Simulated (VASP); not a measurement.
# GaAs: GW0, energies updated in G, by functional

GaAs, F-43m (no. 216), 2 atoms in the cell.

| Functional | Quasiparticle gap on the mesh (eV) | Gap of the starting point on the mesh (eV) | Quasiparticle gap at the zone centre (eV) | Starting gap at the zone centre (eV) | Correction of the gap between the band edges on the mesh (eV) |
|---|---|---|---|---|---|
| LDA | 1.42 | 0.31 | 1.42 | 0.31 | 1.12 |
| PBE | 1.50 | 0.50 | 1.50 | 0.50 | 1.00 |
| PBEsol | 1.48 | 0.43 | 1.48 | 0.43 | 1.04 |
| r2SCAN | 1.69 | 0.98 | 1.69 | 0.98 | 0.71 |
| HSE06 | 1.85 | 1.45 | 1.85 | 1.45 | 0.40 |
| PBE0 | 1.99 | 2.15 | 1.99 | 2.15 | -0.16 |
| HSE03 | 1.79 | 1.26 | 1.79 | 1.26 | 0.53 |
| HF | 3.36 | 7.41 | 3.43 | 7.77 | -4.05 |

Limits: the gaps are those between levels on the mesh, so a band edge that lies off it isn't seen.

## Input of the first row

INCAR.step1:
```
PREC = Accurate
ENCUT = 500
ISMEAR = 0
SIGMA = 0.05
LASPH = T
LREAL = F
GGA = CA
ALGO = Normal
EDIFF = 1E-8
NELM = 150
LWAVE = T
LCHARG = F
KPAR = 4
```

INCAR.step2, as INCAR.step1 but for:
```
- ALGO = Normal
- NELM = 150
+ ALGO = Exact
+ NELM = 1
+ ISTART = 1
+ NBANDS = 216
+ LOPTICS = T
```

INCAR.step3:
```
PREC = Accurate
ENCUT = 500
ISMEAR = 0
SIGMA = 0.05
LASPH = T
LREAL = F
GGA = CA
ALGO = EVGW0
NBANDS = 216
NBANDSGW = 17
ENCUTGW = 160
NOMEGA = 48
PRECFOCK = Fast
ISTART = 1
LWAVE = F
LCHARG = F
NELMGW = 4
KPAR = 4
```

KPOINTS:
```
k-points
0
Gamma
  4 4 4
```

POSCAR:
```
GaAs
1.0
    0.0000000000      2.8268500000      2.8268500000
    2.8268500000      0.0000000000      2.8268500000
    2.8268500000      2.8268500000      0.0000000000
As Ga
1 1
Direct
    0.7500000000      0.7500000000      0.7500000000
    0.0000000000      0.0000000000      0.0000000000
```

Commands (each step's output is kept before the next begins):
```
cat potpaw_LDA.64/As_GW/POTCAR potpaw_LDA.64/Ga_d_GW/POTCAR > POTCAR
cp INCAR.step1 INCAR
mpirun -np 4 vasp_std > vasp.out
cp INCAR.step2 INCAR
mpirun -np 4 vasp_std > vasp.out
cp INCAR.step3 INCAR
mpirun -np 4 vasp_std > vasp.out
```

Changes of row 4 against the first:
```
(all steps)
- GGA = CA
+ METAGGA = R2SCAN
+ LMIXTAU = True
- cat potpaw_LDA.64/As_GW/POTCAR potpaw_LDA.64/Ga_d_GW/POTCAR > POTCAR
+ cat potpaw_PBE.64/As_GW/POTCAR potpaw_PBE.64/Ga_d_GW/POTCAR > POTCAR
```

VASP 6.6.1 took 458 s on 4 cores (Intel Xeon Platinum 8259CL @ 2.50GHz (Skylake/Cascade Lake)), a shared host.

Follow-up:

The output of some of the VASP runs behind these results holds a warning:

```
Automatic setting of frequency mesh for GW failed. Frequency mesh
properly not suitable for determining QP energies. Consider
increasing number of kpoints.
```

The frequency grid is too coarse. The warning speaks of k-points, but it appears when OMEGAMAX/NOMEGA is more than about half the Kohn–Sham gap, and a denser frequency grid ends it on the same k mesh.

The runs in the next table were repeated with the change shown and all else as before, and then once more to test whether that is enough. The warning no longer appears. No other runs are compared here.

| run | change | quantity | first run | second run | third run |
| --- | --- | --- | --- | --- | --- |
| GaAs, LDA, 4×4×4 mesh | NOMEGA 48 → 224, OMEGAMAX default → 30, then NOMEGA 336 | quasiparticle gap (eV) | 1.42 | 1.40 | 1.39 |
| GaAs, PBEsol, 4×4×4 mesh | NOMEGA 48 → 160, OMEGAMAX default → 30, then NOMEGA 256 | quasiparticle gap (eV) | 1.48 | 1.47 | 1.45 |
| GaAs, PBE, 4×4×4 mesh | NOMEGA 48 → 144, OMEGAMAX default → 30, then NOMEGA 240 | quasiparticle gap (eV) | 1.50 | 1.50 | 1.48 |

The first change moves the values by up to 0.02 eV, and the next by up to 0.02 eV, which is a guide to the uncertainty that this setting still leaves. The k mesh, the bands and the response cutoff are unchanged, so this says nothing about their convergence.

All runs used VASP 6.6.1, the later ones in a build with local bug fixes that don't change this comparison. The second runs took 14 min to 34 min each on one core of an Intel Xeon, on a shared host.
